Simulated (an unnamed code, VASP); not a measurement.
# HfMg (Mg-Hf-Hf-Mg stack, (111) layers): VASP beside the unnamed code, part 3 of 3

One calculation is typed for both programs; each brings its own data sets. How far apart do they land? The cell is taken from a series of runs on this material, whose earlier steps may have relaxed, scaled, displaced or heated it; both programs get it as it stands.

VASP 6.6.1 and the unnamed code.

So far: Set-up; the unnamed code: zone-centre phonons, PBEsol; VASP: zone-centre phonons, PBEsol.

## Step 3: VASP: zone-centre phonons, PBEsol (continued)

Level of this step: PBEsol; plane waves and PAW (Mg, Hf_pv) (VASP).

Numbers of over 12 decimals in the logs are rounded to 6 here.

OUTCAR, selected parts (step 3):

```text
ion  position               nearest neighbor table
   1  0.000  0.000  0.140-   3 3.24   3 3.24   3 3.24
   2  0.000  0.000  0.337-   4 3.24   4 3.24   4 3.24
   3  0.333  0.667  0.208-   4 2.98   4 2.98   4 2.98   1 3.24   1 3.24   1 3.24
   4  0.667  0.333  0.269-   3 2.98   3 2.98   3 2.98   2 3.24   2 3.24   2 3.24

  LATTYP: Found a hexagonal cell.
 ALAT       =     3.1166011714
 C/A-ratio  =    12.6136847882

 Subroutine GETGRP returns: Found 12 space group operations
 (whereof  6 operations were pure point group operations)

The static configuration has the point symmetry C_3v.
 The point group associated with its full space group is D_3d.

 Found      7 irreducible k-points:

   k-points           NKPTS =      7   k-points in BZ     NKDIM =      7   number of bands    NBANDS=     18

   dimension x,y,z NGX =    28 NGY =   28 NGZ =  320
   dimension x,y,z NGXF=    56 NGYF=   56 NGZF=  640

   ENCUT  =  600.0 eV  44.10 Ry    6.64 a.u.   6.22  6.22 78.52*2*pi/ulx,y,z

   NELECT =      24.0000    total number of electrons

 k-points in reciprocal lattice and weights: Automatic mesh
   0.00000000  0.00000000  0.00000000       0.028
   0.16666667  0.00000000  0.00000000       0.167
   0.33333333  0.00000000  0.00000000       0.167
   0.50000000  0.00000000  0.00000000       0.083
   0.16666667  0.16666667  0.00000000       0.167
   0.33333333  0.16666667  0.00000000       0.333
   0.33333333  0.33333333  0.00000000       0.056

 dipolmoment           0.000000      0.000000      0.000000 electrons x Angstroem

 average (electrostatic) potential at core
       1 -43.3917       2 -43.3917       3 -43.8710       4 -43.8710

  Total       -0.4301426     -0.4301426      0.6020176      0.0000000      0.0000000      0.0000000
  in kB       -2.0840435     -2.0840435      2.9167787      0.0000000      0.0000000      0.0000000
  external PRESSURE =      -0.4171027 kB  Pullay stress =       0.0000000 kB

  energy-cutoff  :      600.00
  volume of cell :      330.69
      direct lattice vectors                 reciprocal lattice vectors
     3.116601171  0.000000000  0.000000000     0.320862358  0.185249969  0.000000000
    -1.558300586  2.699055788  0.000000000     0.000000000  0.370499937  0.000000000
     0.000000000  0.000000000 39.311824786     0.000000000  0.000000000  0.025437639

 POSITION                                       TOTAL-FORCE (eV/Angst)
 -----------------------------------------------------------------------------------
      0.00000      0.00000      5.49768         0.000000      0.000000     -0.009236
      0.00000      0.00000     13.25823        -0.000000     -0.000000      0.009236
     -0.00000      1.79937      8.19327        -0.000000      0.000000     -0.226426
      1.55830      0.89969     10.56264         0.000000     -0.000000      0.226426
 -----------------------------------------------------------------------------------
    total drift:                                0.000000     -0.000000      0.000020

 Eigenvectors and eigenvalues of the dynamical matrix
 ----------------------------------------------------

   1 f  =    8.767180 THz    55.085816 2PiTHz  292.441644 cm-1    36.258126 meV
             X         Y         Z           dx          dy          dz
      0.000000  0.000000  5.497683     0.000000    0.000000    0.306147
      0.000000  0.000000 13.258227    -0.000000   -0.000000    0.306147
     -0.000000  1.799371  8.193268    -0.000000   -0.000000   -0.637396
      1.558301  0.899685 10.562642     0.000000    0.000000   -0.637396

   2 f  =    5.279458 THz    33.171815 2PiTHz  176.103775 cm-1    21.834076 meV
             X         Y         Z           dx          dy          dz
      0.000000  0.000000  5.497683    -0.000000   -0.000000   -0.509965
      0.000000  0.000000 13.258227     0.000000    0.000000    0.509965
     -0.000000  1.799371  8.193268     0.000000    0.000000    0.489832
      1.558301  0.899685 10.562642    -0.000000   -0.000000   -0.489832

   3 f  =    3.508692 THz    22.045763 2PiTHz  117.037371 cm-1    14.510778 meV
             X         Y         Z           dx          dy          dz
      0.000000  0.000000  5.497683     0.000000    0.000000    0.489832
      0.000000  0.000000 13.258227    -0.000000   -0.000000   -0.489832
     -0.000000  1.799371  8.193268    -0.000000   -0.000000    0.509965
      1.558301  0.899685 10.562642     0.000000    0.000000   -0.509965

   4 f  =    2.753738 THz    17.302245 2PiTHz   91.854807 cm-1    11.388540 meV
             X         Y         Z           dx          dy          dz
      0.000000  0.000000  5.497683     0.000015   -0.371585    0.000000
      0.000000  0.000000 13.258227    -0.000015    0.371585   -0.000000
     -0.000000  1.799371  8.193268    -0.000024    0.601601   -0.000000
      1.558301  0.899685 10.562642     0.000024   -0.601601    0.000000

   5 f  =    2.753738 THz    17.302245 2PiTHz   91.854807 cm-1    11.388540 meV
             X         Y         Z           dx          dy          dz
      0.000000  0.000000  5.497683    -0.371585   -0.000015    0.000000
      0.000000  0.000000 13.258227     0.371585    0.000015   -0.000000
     -0.000000  1.799371  8.193268     0.601601    0.000024   -0.000000
      1.558301  0.899685 10.562642    -0.601601   -0.000024   -0.000000

   6 f  =    2.336095 THz    14.678119 2PiTHz   77.923746 cm-1     9.661309 meV
             X         Y         Z           dx          dy          dz
      0.000000  0.000000  5.497683     0.000047   -0.664078    0.000000
      0.000000  0.000000 13.258227     0.000047   -0.664078    0.000000
     -0.000000  1.799371  8.193268    -0.000017    0.242900    0.000000
      1.558301  0.899685 10.562642    -0.000017    0.242900   -0.000000

   7 f  =    2.336095 THz    14.678119 2PiTHz   77.923746 cm-1     9.661309 meV
             X         Y         Z           dx          dy          dz
      0.000000  0.000000  5.497683    -0.664078   -0.000047   -0.000000
      0.000000  0.000000 13.258227    -0.664078   -0.000047    0.000000
     -0.000000  1.799371  8.193268     0.242900    0.000017    0.000000
      1.558301  0.899685 10.562642     0.242900    0.000017    0.000000

   8 f  =    1.856317 THz    11.663581 2PiTHz   61.920054 cm-1     7.677105 meV
             X         Y         Z           dx          dy          dz
      0.000000  0.000000  5.497683     0.000056   -0.601601   -0.000000
      0.000000  0.000000 13.258227    -0.000056    0.601601    0.000000
     -0.000000  1.799371  8.193268     0.000035   -0.371585    0.000000
      1.558301  0.899685 10.562642    -0.000035    0.371585   -0.000000

   9 f  =    1.856317 THz    11.663581 2PiTHz   61.920054 cm-1     7.677105 meV
             X         Y         Z           dx          dy          dz
      0.000000  0.000000  5.497683    -0.601601   -0.000056   -0.000000
      0.000000  0.000000 13.258227     0.601601    0.000056    0.000000
     -0.000000  1.799371  8.193268    -0.371585   -0.000035    0.000000
      1.558301  0.899685 10.562642     0.371585    0.000035    0.000000

  10 f/i=    0.006674 THz     0.041937 2PiTHz    0.222635 cm-1     0.027603 meV
             X         Y         Z           dx          dy          dz
      0.000000  0.000000  5.497683    -0.229927    0.078319    0.000000
      0.000000  0.000000 13.258227    -0.229927    0.078319   -0.000000
     -0.000000  1.799371  8.193268    -0.628611    0.214121   -0.000000
      1.558301  0.899685 10.562642    -0.628611    0.214121   -0.000000

  11 f/i=    0.006674 THz     0.041937 2PiTHz    0.222635 cm-1     0.027603 meV
             X         Y         Z           dx          dy          dz
      0.000000  0.000000  5.497683    -0.078319   -0.229927   -0.000000
      0.000000  0.000000 13.258227    -0.078319   -0.229927   -0.000000
     -0.000000  1.799371  8.193268    -0.214121   -0.628611   -0.000000
      1.558301  0.899685 10.562642    -0.214121   -0.628611   -0.000000

  12 f/i=    8.493015 THz    53.363187 2PiTHz  283.296485 cm-1    35.124272 meV
             X         Y         Z           dx          dy          dz
      0.000000  0.000000  5.497683    -0.000000   -0.000000   -0.637396
      0.000000  0.000000 13.258227     0.000000    0.000000   -0.637396
     -0.000000  1.799371  8.193268     0.000000    0.000000   -0.306147
      1.558301  0.899685 10.562642     0.000000   -0.000000   -0.306147

 ELASTIC MODULI CONTR FROM IONIC RELAXATION (kBar)
 Direction    XX          YY          ZZ          XY          YZ          ZX
 --------------------------------------------------------------------------------
 XX         -97.8778     27.8096    -97.4876     -0.0000     66.4471      0.0000
 YY          27.8096    -97.8778    -97.4876      0.0000    -66.4471     -0.0000
 ZZ         -97.4876    -97.4876   -284.9484     -0.0000      0.0000      0.0000
 XY          -0.0000      0.0000     -0.0000    -62.8437      0.0000     59.4542
 YZ          66.4471    -66.4471      0.0000      0.0000   -109.5557     -0.0000
 ZX           0.0000     -0.0000      0.0000     59.4542     -0.0000    -72.6445
 --------------------------------------------------------------------------------

 vacuum level on the upper side and lower side of the slab         2.159         2.159
```

Energies printed during the response cycles are not total energies of the cell. Harder data sets than Hf_pv exist (the GW ones), and pressures, volumes and forces can shift noticeably with them. The PAW data sets were made with PBE, which is usual practice but a small mismatch for other functionals.

## Step 4: Side by side

Known differences besides the potentials themselves: the unnamed code cuts the interaction across the vacuum, VASP repeats the sheet with a dipole correction (LDIPOL); VASP's run holds the zone centre alone; the data sets hold 72 valence electrons in the unnamed code (on its PAW soft_1 files) and 24 in VASP; the cutoff is 420 eV in the unnamed code and 600 eV in VASP; the unnamed code makes its cores anew for this functional, VASP keeps those of its PBE data sets. Total energies have different zeros and are not compared.

The two programs side by side:

```
                              quantity  unnamed   VASP  difference
frequency 1 of the sorted lists (cm⁻¹)     0.0  -283.3      +283.3
```

That frequency is where the two lists differ most. Here are all the zone-centre modes by rising frequency (cm⁻¹; imaginary ones negative). Three are rigid translations and should lie at zero:

```
program                                                                        modes
 unnamed      0.0, 0.0, 0.0, 62.0, 62.0, 77.9, 77.9, 91.8, 91.8, 117.0, 170.1, 176.3
   VASP  -283.3, -0.2, -0.2, 61.9, 61.9, 77.9, 77.9, 91.9, 91.9, 117.0, 176.1, 292.4
```

Not compared: the zone-centre modes one by one (VASP has an acoustic mode far from zero). Where the cell holds vacuum, a pressure given here is an average over it and none of the material.

## Step 5: Outcome

```
difference in frequency 1 of the sorted lists (zone-centre phonons, PBEsol) : 283 cm⁻¹
```

What this shows: The difference in frequency 1 of the sorted lists is 283 cm⁻¹ (zone-centre phonons, PBEsol). The data sets hold unlike numbers of valence electrons (72 in the unnamed code and 24 in VASP), so part of the differences may come from the potentials. What causes the difference of the zone-centre phonons, PBEsol pair stays open here. Such differences can come from data sets, numerical settings and the points named under the comparisons, not from the functional's error against experiment.

## Rerun: the dipole correction in a response run

The input of VASP's phonon run of HfMg at PBEsol combines linear response (IBRION = 8) with the dipole correction (LDIPOL). VASP doesn't warn of that, but in this version the combination can spoil the modes that move atoms along the normal. The modes show it: a free slab can be moved in any direction at no cost, so three of them must be zero, yet only two lie within 10 cm⁻¹ of zero.

The rerun leaves the dipole correction out. Changes to INCAR:

```diff
-LDIPOL = .TRUE.
-IDIPOL = 3
-DIPOL = 0.5 0.5 0.239
-LVHAR = .TRUE.
```

The runs side by side:

| run | LDIPOL |
| --- | --- |
| first run | on |
| rerun | off |
| finite displacements | on |

The modes in cm⁻¹, with imaginary ones negative and each column sorted, so that a row need not be the same vibration throughout:

| no. | first run | rerun | finite displacements | unnamed code, unchanged |
| --- | --- | --- | --- | --- |
| 1 | -283.3 | -0.2 | -0.1 | 0.0 |
| 2 | -0.2 | -0.2 | -0.1 | 0.0 |
| 3 | -0.2 | 0.0 | -0.1 | 0.0 |
| 4 | 61.9 | 61.5 | 62.0 | 62.0 |
| 5 | 61.9 | 61.5 | 62.0 | 62.0 |
| 6 | 77.9 | 77.7 | 78.0 | 77.9 |
| 7 | 77.9 | 77.7 | 78.0 | 77.9 |
| 8 | 91.9 | 91.7 | 91.8 | 91.8 |
| 9 | 91.9 | 91.7 | 91.8 | 91.8 |
| 10 | 117.0 | 117.0 | 117.0 | 117.0 |
| 11 | 176.1 | 170.7 | 170.7 | 170.1 |
| 12 | 292.4 | 176.1 | 176.2 | 176.3 |

Finite displacements (IBRION = 6) are an independent check, and do work with the dipole correction. Row by row, the rerun and that check differ by at most 0.6 cm⁻¹. The first run was on 2 MPI ranks of Intel Xeon 6975P-C (Granite Rapids), shared host. The new runs used another build of VASP 6.6.1, on 4 MPI ranks of AMD EPYC (Zen 3) in a virtual machine, shared host.

Row by row, the first run and the rerun differ most at no. 1 (-283.3 against -0.2 cm⁻¹), no. 11 (176.1 against 170.7 cm⁻¹) and no. 12 (292.4 against 176.1 cm⁻¹). Row by row, the rerun and the unnamed code differ by at most 0.7 cm⁻¹. These values supersede the first ones. Other numbers and conclusions above still rest on the first settings, and may be off too.

[Lines on the potential files, build, host, timing and source positions are cut from VASP's logs without a mark.]

[Logs are printed without paths, hosts, clocks, repeated set-up lines and the standing remarks that a program may print on its own settings, such as how far it seeks lower states.]

[Hosts, paths, dates, database ids (printed as entryN), source tags and the programs' standing remarks are cut or masked in the printed files.]

[VASP runs that did not converge can be left out without a line of their own.]
